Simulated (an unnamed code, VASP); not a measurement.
# Cross-check of CO2 between VASP and the unnamed code, part 2 of 2

Wanted: the spread between two codes on one cell, functional and k mesh. The cell is taken from a series of runs on this material, whose earlier steps may have relaxed, scaled, displaced or heated it; both programs get it as it stands.

VASP 6.6.1 and the unnamed code.

So far: The starting structure; VASP: G0W0 gap, PBE0 form with 20 % exact exchange.

## 3. The unnamed code: G0W0 gap, PBE0 form with 20 % exact exchange

Level of this step: the unnamed code beside VASP: G0W0 on Kohn-Sham DFT, plane waves, PBE0 form with 20 % exact exchange (unnamed code).

The unnamed code runs on its PAW soft_1 files.

The same cell, functional and mesh now go to the unnamed code, which takes its cutoff from its data sets.

input.yaml reads:

```yaml
crystal:
  lattice:
    - [5.49707328, 0.0, 0.0]
    - [0.0, 5.49707328, 0.0]
    - [0.0, 0.0, 5.49707328]
  atoms:
    - { symbol: C, position: [0.0, 0.0, 0.0] }
    - { symbol: C, position: [0.5, 0.0, 0.5] }
    - { symbol: C, position: [0.5, 0.5, 0.0] }
    - { symbol: C, position: [0.0, 0.5, 0.5] }
    - { symbol: O, position: [0.12253698, 0.12253698, 0.12253698] }
    - { symbol: O, position: [0.37746302, 0.87746302, 0.62253698] }
    - { symbol: O, position: [0.62253698, 0.37746302, 0.87746302] }
    - { symbol: O, position: [0.87746302, 0.62253698, 0.37746302] }
    - { symbol: O, position: [0.87746302, 0.87746302, 0.87746302] }
    - { symbol: O, position: [0.62253698, 0.12253698, 0.37746302] }
    - { symbol: O, position: [0.37746302, 0.62253698, 0.12253698] }
    - { symbol: O, position: [0.12253698, 0.37746302, 0.62253698] }
kpoints:
  mp_grid: { grid: [2, 2, 2] }
hamiltonian:
  xc: { exchange: pbe, correlation: pbe, exx: { coeff: 0.2 } }
  pseudopotentials: { kind: paw, paw: { folder: soft_1 } }
scf:
  occupations: { method: fixed }
gw:
  n_empty_bands: 692
  ecut_chi: 150.0
  qp_bands: [v4, c4]
  qp_kpoints: band_edges
  screening: { model: contour_deformation }
```

Run with:

```
> dft run input.yaml --threads 2 --pin off --max-ram 73728MiB --backend cuda --events-out ev --progress --plain --runs-dir out --devices 1 --max-vram 13GiB
```

Numbers of over 12 decimals in the logs are rounded to 6 here.

Log:

```text
GPUs: using 1 of 1 available (devices: 1).
Engine: dft, x86_64-unknown-linux-gnu
Pseudopotentials: kind: paw
Pseudopotential: C, paw, valence charge 4, recommended cutoff 420 eV (normal), soft_1/C.paw
Pseudopotential: O, paw, valence charge 6, recommended cutoff 420 eV (normal), soft_1/O.paw
Functional definition: unnamed
  parameter a_1 = 0.2
  exchange = (1 - a_1)*pbe_x + a_1*exact_x
  correlation = pbe_c
davidson cushion auto → on  (no smearing: the cushion is to keep the highest requested band from converging to the state above it; pin scf.eigensolver.cushion to override)
device memory: the entry about to start is reckoned to put 1.7 GiB on a device that reports 41.1 GiB free (of which the cap on the GPU budget leaves the run 13.0 GiB)
GPU FFT provider: cuFFT
GPU libraries: cuBLAS 13.8.2, cuFFT 12.4.0, cuSOLVER 12.3.4
Crystal: 12 atoms, lattice volume = 166.110 Å³
Basis set: ecut = 420 eV, 3239 PW (Γ)
Bands: 44, of which v1, the nominal top of the filled ones, is band 32 counted from 1 (31 counted from 0)
Symmetry: 24 space group operations
Space group: Pa-3 (ITA 205), of the structure as read, at distance tolerance 5.5e-5 Å
k-points: 4 of 8
Non-local potential: C, projectors of the file, l = 0: 2, l = 1: 2, l = 2: 1
Non-local potential: O, projectors of the file, l = 0: 2, l = 1: 2, l = 2: 1
PAW form: soft (Blöchl's): semilocal exchange-correlation on the pseudo side does not see the compensation charge
PAW frozen core: C, regenerated for the run's functional, and the local potential with it (the file was generated under x = pbe(κ = 0.804, μ = 0.219515), c = pbe(β = 0.066725))
PAW frozen core: O, regenerated for the run's functional, and the local potential with it (the file was generated under x = pbe(κ = 0.804, μ = 0.219515), c = pbe(β = 0.066725))
PAW one-centre angular grid: C, 110 points (default); XC on 64 Gauss nodes
PAW one-centre angular grid: O, 110 points (default); XC on 64 Gauss nodes
Initial density: superposition of atomic densities (chi_scale 0.1, normalization cell, long waves kept (reshape's long-wave potential 0.02 eV rms))
Initial wavefunctions: pseudopotential atomic-orbital guess
GPU buffer pool allocated for 64000 grid points (all kernels)
GPU transforms: local potential and band sums: pruned to the plane-wave sphere, on 40×40×40
Functional: x = pbe(κ = 0.804, μ = 0.219515), c = pbe(β = 0.066725), warm-up for x = 0.8 pbe(κ = 0.804, μ = 0.219515) + 0.2 exact, c = pbe(β = 0.066725)
SCF iter   1: F=—  HF=-5542.948722 eV  |F-HF|=—  |Δ(HF+E_count)|=         —  Δρ=9.98e-2  dr2=1.20e1  ethr=1.00e-1  ⟨swp⟩=4.0  Hψ=596  notcnv=0
preconditioner: auto → none  [insulator: Δε(μ)=7.890 eV  Ē_g=16.629 eV  n_scr=32 (ndim 8)  ℏωp=23.0 eV  f_vac=0.064]
SCF iter   2: F=—  HF=-5539.967772 eV  |F-HF|=—  |Δ(HF+E_count)|=    2.98e0  Δρ=4.99e-2  dr2=2.04e0  ethr=1.87e-2  ⟨swp⟩=3.2  Hψ=492  notcnv=0
SCF iter   3: F=—  HF=-5539.562783 eV  |F-HF|=—  |Δ(HF+E_count)|=   4.05e-1  Δρ=1.99e-2  dr2=3.90e-1  ethr=3.19e-3  ⟨swp⟩=3.0  Hψ=430  notcnv=0
SCF iter   4: F=—  HF=-5539.536109 eV  |F-HF|=—  |Δ(HF+E_count)|=   2.67e-2  Δρ=8.84e-3  dr2=7.25e-2  ethr=6.10e-4  ⟨swp⟩=2.0  Hψ=388  notcnv=0
iter 5 solved again at ethr=6.37e-6 eV; its pass at ethr=1.13e-4 eV (dr2=4.08e-3 eV) is discarded
SCF iter   5: F=-5539.528975 eV  HF=-5539.530946 eV  |F-HF|=1.97e-3  |Δ(HF+E_count)|=   5.16e-3  Δρ=1.81e-3  dr2=3.96e-3  ethr=6.37e-6  ⟨swp⟩=3.5  Hψ=819  notcnv=0
SCF 1 stopped early in 5 iterations: F = -5539.528975 eV  dr2 = 3.96e-3
  greatest PAW one-centre occupation: 0.883 electrons in one spin orbital (limit 2), on the O atom at site 5 (counted from 0), in its partial waves of l = 0
device memory: the entry about to start is reckoned to put 2.4 GiB on a device that reports 45.3 GiB free (of which the cap on the GPU budget leaves the run 13.0 GiB)
GPU FFT provider: cuFFT
GPU libraries: cuBLAS 13.8.2, cuFFT 12.4.0, cuSOLVER 12.3.4
Initial density: handed on by an earlier stage of this run
Initial wavefunctions: those handed on with the density
GPU buffer pool allocated for 64000 grid points (all kernels)
GPU transforms: local potential and band sums: pruned to the plane-wave sphere, on 40×40×40
Functional: x = 0.8 pbe(κ = 0.804, μ = 0.219515) + 0.2 exact, c = pbe(β = 0.066725)
Exchange kernel: α = 0.2000, full range, Wigner–Seitz truncation, v(0) = 4142.5324 eV·Å³, q-mesh 2×2×2, nearest image of the exchange supercell L = 10.99 Å, pair-density grid 30×30×30, without the augmentation charges, whose exchange is taken in its separable form by FFT convolution over the k-point mesh (sized by the pseudopotential files, 40×40×40 at the most), smooth part of the exact exchange by density-matrix convolution in up to 845.6 MiB of GPU memory as planned if the GPU has room (build and FFT work areas not counted)
Frozen-core exchange: fock
[...]
SCF iter   5: F=-5538.178164 eV  HF=-5538.178172 eV  |F-HF|=8.37e-6  |Δ(HF+E_count)|=   2.16e-4  Δρ=9.36e-5  dr2=1.32e-5  ethr=2.59e-8  ⟨swp⟩=4.5  Hψ=675  notcnv=0
SCF 2 stopped early in 5 iterations: F = -5538.178164 eV  dr2 = 1.32e-5
  greatest PAW one-centre occupation: 0.885 electrons in one spin orbital (limit 2), on the O atom at site 11 (counted from 0), in its partial waves of l = 0
hybrid outer 1: dexx = +1.910e-2 eV, tail = 6.02e-5 eV
GPU FFT provider: cuFFT
[...]
SCF iter   5: F=-5538.178420 eV  HF=-5538.178420 eV  |F-HF|=1.67e-8  |Δ(HF+E_count)|=   2.64e-8  Δρ=4.56e-6  dr2=1.97e-8  ethr=1.01e-10  ⟨swp⟩=2.0  Hψ=388  notcnv=0
SCF 3 converged in 5 iterations: F = -5538.178420 eV  dr2 = 1.97e-8
hybrid outer 2: dexx = +5.582e-7 eV, tail = 5.32e-8 eV, Δε = 9.66e-4 eV (about 4.08e-5 eV left of the loop's levels)
device memory: the entry about to start is reckoned to put 4.0 GiB on a device that reports 44.6 GiB free (of which the cap on the GPU budget leaves the run 13.0 GiB)
NSCF: frozen V_eff on 4 k-points
Exchange-term sweep: 0 of 4 (spin, k) points
Exchange-term sweep: 1 of 4 (spin, k) points
Exchange-term sweep: 2 of 4 (spin, k) points
Exchange-term sweep: 3 of 4 (spin, k) points
Exchange-term sweep: 4 of 4 (spin, k) points
G₀W₀ screening: q 1/4
[... further progress lines ...]
hybrid SCF converged: 2 outer / 10 inner (+5 warm-up), last move |dexx| = 5.58e-7 eV, tail = 5.32e-8 eV
Stability not checked: this state was not tested for a lower state beside it, because the functional holds exact exchange (a hybrid, or Hartree-Fock), whose exchange loop this test does not read (fock_operator; see scf.lower_state_search)
Free energy (F): -5538.178420 eV
Frozen-core exchange: fock
Harris-Foulkes:  -5538.178420 eV  (|F-HF|=1.67e-8)
Internal energy: -5538.178420 eV  (E = F + TS)
E sigma→0 (E₀):  -5538.178420 eV
Fermi energy:    -2.965713 eV
--- Per-component energies (eV) ---
  E_band       = -686.836040
  E_kinetic    = 1684.526389
  E_local      = -4589.856474  (includes V_loc(G=0)·N_el)
  E_nonlocal   = 511.028540
  E_hartree    = 1572.864651
  E_xc         = -609.261025
  E_vxc        = -768.668481  (∫ρ·V_xc dr)
  E_exx        = -171.625134  (= α·E_x^exact, valence–valence)
  E_paw        = -1665.968180  (= ΣΔE_a)
  E_vpaw       = -326.357170  (= ΣTr[D̂ρ^β])
  E_aug_tail   = 0.006121  (compensation charges beyond the density's cutoff)
  E_ewald      = -2269.675893
  E_core_change = -0.217415  (= ΣΔE_core)
  E_smearing   = -0.000000  (= −TS)
  E_closure    = -0.000000  (closes the sum)
  Σ components = -5538.178420   (vs F -5538.178420, Δ=-9.09e-13)
--- Band table (eV) ---
  k-point 0: bands = [... 28 lower, -3.2055, -3.2055, -2.9657, -2.9657, 5.9308, 7.2336, 7.2336, 7.2336, ... 4 higher]
  k-point 1: bands = [... 28 lower, -3.3298, -3.3298, -3.0538, -3.0538, 7.1558, 7.1558, 7.4118, 7.4118, ... 4 higher]
  k-point 2: bands = [... 28 lower, -3.2970, -3.2970, -3.2970, -3.2970, 7.1484, 7.1484, 7.1484, 7.1484, ... 4 higher]
  k-point 3: bands = [... 28 lower, -3.3479, -3.3479, -3.3479, -3.3479, 7.1525, 7.1525, 7.1525, 7.1525, ... 4 higher]
  guard bands above this table: 4 of the run's 44 bands. The solve was not asked for them (output.publish_guard_bands: true or output.eigenvalues: true publishes all)
--- G₀W₀: contour deformation, 5 samples at zero and on the imaginary axis and 0 off it, 8 q-points, 692 empty bands' worth ---
  eigenvalues of the whole cell's RPA ε∞ on this k-mesh (on a slab, of 1 + 4πα/V) = 1.8122, 1.8122, 1.8122; static W/v taken at q = 0 is 0.551812
  bands read: the sum over 724 bands ends inside a degenerate multiplet in 1 slot, whose members it reads at an even weight; the widest, k=0: bands 724 to 726 (counted from 1) at 1/3 each
  gw.qp_kpoints: band_edges: 4 of 4 stored k-points solved, in 1 pass; an edge of the gap read off the rows below is read off those points alone
    ik  band        ε_KS         Σx   Σc(E_QP)       V_xc       Z   E_QP_lin       E_QP  E_QP is
     0    29     -3.2055   -25.8911     2.7855   -21.7014  0.8430    -4.6197    -4.6098  root
     0    30     -3.2055   -25.8911     2.7855   -21.7014  0.8430    -4.6197    -4.6098  root
     0    31     -2.9657   -26.2263     2.7678   -22.0954  0.8427    -4.3380    -4.3288  root
     0    32     -2.9657   -26.2263     2.7678   -22.0954  0.8427    -4.3380    -4.3288  root
     0    33      5.9308    -6.1235    -3.0283   -10.1388  0.8978     6.9211     6.9177  root
     0    34      7.2336   -10.5808    -3.0986   -15.8719  0.8658     9.4449     9.4261  root
     0    35      7.2336   -10.5808    -3.0986   -15.8719  0.8658     9.4449     9.4261  root
     0    36      7.2336   -10.5808    -3.0986   -15.8719  0.8658     9.4449     9.4261  root
     1    29     -3.3298   -25.7549     2.8016   -21.5306  0.8430    -4.7629    -4.7525  root
     1    30     -3.3298   -25.7549     2.8016   -21.5306  0.8430    -4.7629    -4.7525  root
     1    31     -3.0538   -26.1299     2.7774   -21.9767  0.8427    -4.4389    -4.4295  root
     1    32     -3.0538   -26.1299     2.7774   -21.9767  0.8427    -4.4389    -4.4295  root
     1    33      7.1558    -9.8729    -3.1416   -15.0912  0.8696     9.2491     9.2325  root
     1    34      7.1558    -9.8729    -3.1416   -15.0912  0.8696     9.2491     9.2325  root
     1    35      7.4118    -8.8092    -3.2512   -13.9081  0.8750     9.2729     9.2595  root
     1    36      7.4118    -8.8092    -3.2512   -13.9081  0.8750     9.2729     9.2595  root
     2    29     -3.2970   -25.8003     2.8013   -21.5831  0.8429    -4.7231    -4.7129  root
     2    30     -3.2970   -25.8003     2.8013   -21.5831  0.8429    -4.7231    -4.7129  root
     2    31     -3.2970   -25.8003     2.8013   -21.5831  0.8429    -4.7231    -4.7129  root
     2    32     -3.2970   -25.8003     2.8013   -21.5831  0.8429    -4.7231    -4.7129  root
     2    33      7.1484    -9.7186    -3.1332   -14.8851  0.8708     9.1976     9.1818  root
     2    34      7.1484    -9.7186    -3.1332   -14.8851  0.8708     9.1976     9.1818  root
     2    35      7.1484    -9.7186    -3.1332   -14.8851  0.8708     9.1976     9.1818  root
     2    36      7.1484    -9.7186    -3.1332   -14.8851  0.8708     9.1976     9.1818  root
     3    29     -3.3479   -25.6394     2.7914   -21.4184  0.8434    -4.7880    -4.7775  root
     3    30     -3.3479   -25.6394     2.7914   -21.4184  0.8434    -4.7880    -4.7775  root
     3    31     -3.3479   -25.6394     2.7914   -21.4184  0.8434    -4.7880    -4.7775  root
     3    32     -3.3479   -25.6394     2.7914   -21.4184  0.8434    -4.7880    -4.7775  root
     3    33      7.1525   -10.4685    -3.0854   -15.7280  0.8665     9.3448     9.3266  root
     3    34      7.1525   -10.4685    -3.0854   -15.7280  0.8665     9.3448     9.3266  root
     3    35      7.1525   -10.4685    -3.0854   -15.7280  0.8665     9.3448     9.3266  root
     3    36      7.1525   -10.4685    -3.0854   -15.7280  0.8665     9.3448     9.3266  root
```

Wall time 34 s (1 × NVIDIA H100 80GB HBM3 (shared by up to 6 runs) with 2 threads of AMD EPYC 7R13 (Zen 3), shared host); peak memory 1.6 GiB.

Reading the cycles: dr2 is the Hartree energy of the density residual (eV), the measure of convergence; HF is the Harris–Foulkes estimate of the energy, which meets the free energy F at convergence.

## 4. Side by side

Known differences besides the potentials themselves: exact exchange at q = 0 is treated differently, which shows on coarse meshes; VASP keeps PBE cores, the unnamed code makes them for the functional; fixed occupations in the unnamed code, narrow Gaussian smearing in VASP; the cutoff is 420 eV in the unnamed code and 440 eV in VASP; the unnamed code integrates over frequency by contour deformation, VASP on a grid of NOMEGA points; the unnamed code's G0W0 levels solve the quasiparticle equation, VASP's are linearised. Total energies have different zeros and are not compared.

Both answers:

| quantity | unnamed code | VASP | difference |
| --- | --- | --- | --- |
| G0W0 gap on the mesh (eV) | 11.25 | 11.39 | -0.14 |
| Kohn-Sham gap under it (eV) | 8.90 | 9.42 | -0.52 |

## 5. Outcome

| Property | Result |
| --- | --- |
| difference in G0W0 gap on the mesh (G0W0 gap, PBE0 form with 20 % exact exchange) | -0.14 eV |

The difference in G0W0 gap on the mesh is -0.14 eV (G0W0 gap, PBE0 form with 20 % exact exchange). How closely two codes agree says nothing of how well the functional describes the real material.

## Correction: the share of exact exchange, and the frequency grid

The input and log of the main run discussed here aren't shown above.

The two programs did not start from the same functional. The comparison was meant to have 20 % exact exchange, as the headings say and as the unnamed code was given, but the INCAR of VASP's G0W0 run has AEXX = 0.25. That is a valid input, so VASP had no reason to object, and the first comparison says nothing about the programs. The ground state, the empty bands and the GW step all have to be run again with the right share.

The frequency grid is coarse too. NOMEGA = 64 has to cover frequencies up to 193 eV, and near 10 eV its points are 0.49 eV apart. A coarse grid also brings a wide broadening, because the default CSHIFT goes as OMEGAMAX/NOMEGA, and that shifts the quasiparticle levels.

The cure is more frequencies, with the end of the grid's dense part (OMEGAMAX) set by hand. CSHIFT is fixed as well, or the broadening would change with every grid. After a fresh ground state and empty bands, the GW step runs with these changes:

```diff
-AEXX = 0.25
+AEXX = 0.2
-NBANDS = 724
+NBANDS = 725
-NOMEGA = 64
+NOMEGA = 384
+MAXMEM = 1400
+OMEGAMAX = 30
+CSHIFT = 0.2
```

MAXMEM only caps each rank's memory. NBANDS is rounded up to a multiple of the ranks. Started by `mpirun -np 29 vasp_std`, it gives these band edges in OUTCAR:

```text
 k-point   1 :       0.0000    0.0000    0.0000
  band No.  KS-energies  QP-energies   sigma(KS)   V_xc(KS)     V^pw_x(r,r')   Z            occupation Imag(sigma)
    ...
     32      -4.5933      -5.8890     -22.5700     -21.0391     -25.1041       0.8463       2.0000       0.0078
     33       4.3062       5.3485      -8.1261      -9.2880      -5.2583       0.8970       0.0000      -0.0220
```

All runs of the test:

| run | NOMEGA | OMEGAMAX (eV) | CSHIFT (eV) | spacing near 10 eV (eV) | gap (eV) |
| --- | --- | --- | --- | --- | --- |
| first run | 64 | default | default | 0.49 | 11.388 |
| with AEXX mended | 64 | default | default | 0.58 | 11.229 |
| test | 192 | 30 | 0.4 | 0.30 | 11.235 |
| test | 192 | 30 | 0.2 | 0.30 | 11.245 |
| rerun | 384 | 30 | 0.2 | 0.15 | 11.238 |

Doubling the grid from 192 to 384 points moves the gap by 8 meV. Halving the broadening from 0.4 to 0.2 eV moves it by 10 meV. The rerun is thus converged in the frequency integration to about 0.02 eV. Differences are taken before rounding. The first run was on 1 × NVIDIA H100 80GB HBM3 (shared with other runs) with 1 MPI rank × 3 threads of AMD EPYC 7R13 (Zen 3), shared host. The new runs used another build of VASP 6.6.1, on 29 MPI ranks of AMD EPYC (Zen 3) in a virtual machine, shared host.

The quasiparticle gap on this mesh is 11.24 eV, not 11.39 eV: the first set-up put it 0.15 eV (1 %) too high. Convergence in the bands, the response cutoff and the k mesh is a separate matter, which this test doesn't settle.

Beside the unnamed code, whose run is unchanged:

| quantity (eV) | unnamed code | VASP, first | VASP, rerun | difference, first | difference, rerun |
| --- | --- | --- | --- | --- | --- |
| G0W0 gap | 11.25 | 11.39 | 11.24 | -0.14 | +0.01 |
| starting gap | 8.90 | 9.42 | 8.90 | -0.52 | 0.00 |

The two programs' G0W0 gaps were 0.14 eV apart, and now are 0.01 eV apart. Most of the first difference came from VASP's set-up.

[Lines on the potential files, build, host, timing and source positions are cut from VASP's logs without a mark.]

[Logs are printed without paths, hosts, clocks, repeated set-up lines and the standing remarks that a program may print on its own settings, such as how far it seeks lower states.]

[Hosts, paths, dates, database ids (printed as entryN), source tags and the programs' standing remarks are cut or masked in the printed files.]
